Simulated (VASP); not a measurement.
Write the native input for VASP 6.6.1 that does the following.

- Task: single point
- Functional: PBE
- Potentials or basis: VASP PAW PBE potentials, release 64 (Mg_sv, B)
- Cutoff: 600 eV
- k mesh: 6 × 6 × 6
- Occupations: gaussian, width 0.1 eV
- Spin: no spin polarisation
- Dipole correction: no
- Further INCAR settings: ALGO = Normal; EDIFF = 1e-06; NBANDS = 18

The structure of Mg2B lies in POSCAR:

```
Mg2B
1.0
   -1.9155026889      1.9155026889      3.1416213766
    1.9155026889     -1.9155026889      3.1416213766
    1.9155026889      1.9155026889     -3.1416213766
Mg B
2 1
Direct
    0.5930000000      0.5930000000      0.0000000000
    0.4070000000      0.4070000000      0.0000000000
    0.0000000000      0.0000000000      0.0000000000
```

These files were run (other wordings do the same):

INCAR

```
  PREC = Accurate
  ENCUT = 600
  EDIFF = 1E-6
  ISMEAR = 0
  SIGMA = 0.1
  LREAL = F
  LASPH = T
  NELM = 120
  ALGO = Normal
  ISIF = 2
  LWAVE = F
  LCHARG = F
  GGA = PE
  NBANDS = 18
  GGA_COMPAT = F
```

KPOINTS

```
Automatic mesh
0
Gamma
  6 6 6
```

Potentials or basis: VASP PAW PBE potentials, release 64 (Mg_sv, B).

Launch:

```bash
$ cat potpaw_PBE.64/Mg_sv/POTCAR potpaw_PBE.64/B/POTCAR > POTCAR
$ mpirun -np 1 vasp_std > vasp.out
```

Results of the run:

```yaml
Pressure: 92.5 GPa
Largest_force: 84.831 eV/Å
```

Caveat: the k points lie up to 0.39 Å⁻¹ apart; the cutoff is under 1.25 times the usual one of these potentials, so pressure, stress and relaxed cells hold a basis-set (Pulay) error; forces of over 1 eV/Å act on the atoms, so gaps and moduli don't describe the material at rest.

Run time: 56 s on 1 thread of AMD EPYC 7R13 Processor (Zen 3), with other jobs on the host, peak memory 0.17 GiB.

A closer look at the VASP input:

A setting needs another look in the VASP run above. ENCUT = 600 eV leaves little margin over the default cutoff (ENMAX) of the Mg_sv potential. An incomplete basis shows most in the stress, where it acts as a false pressure (Pulay stress), and so also in a relaxed cell. The usual choice for stresses is about 1.3 times the largest ENMAX.

So the calculation was run again with this line in the INCAR, all else as before:

```
ENCUT = 650
```

|  | first run | second run |
| --- | --- | --- |
| pressure (GPa) | 92.50 | 92.15 |
| largest force on an atom (eV/Å) | 84.831 | 84.808 |

With the change the pressure falls by 0.35 GPa. As far as this setting goes, the second run's values are the better ones. The other settings and the input cell are as before, and weren't tested.

Both runs used VASP 6.6.1, the later one in a build with local bug fixes that don't change this comparison. The second took 32 s on one core of an Intel Xeon Platinum 8259CL, on a shared host.
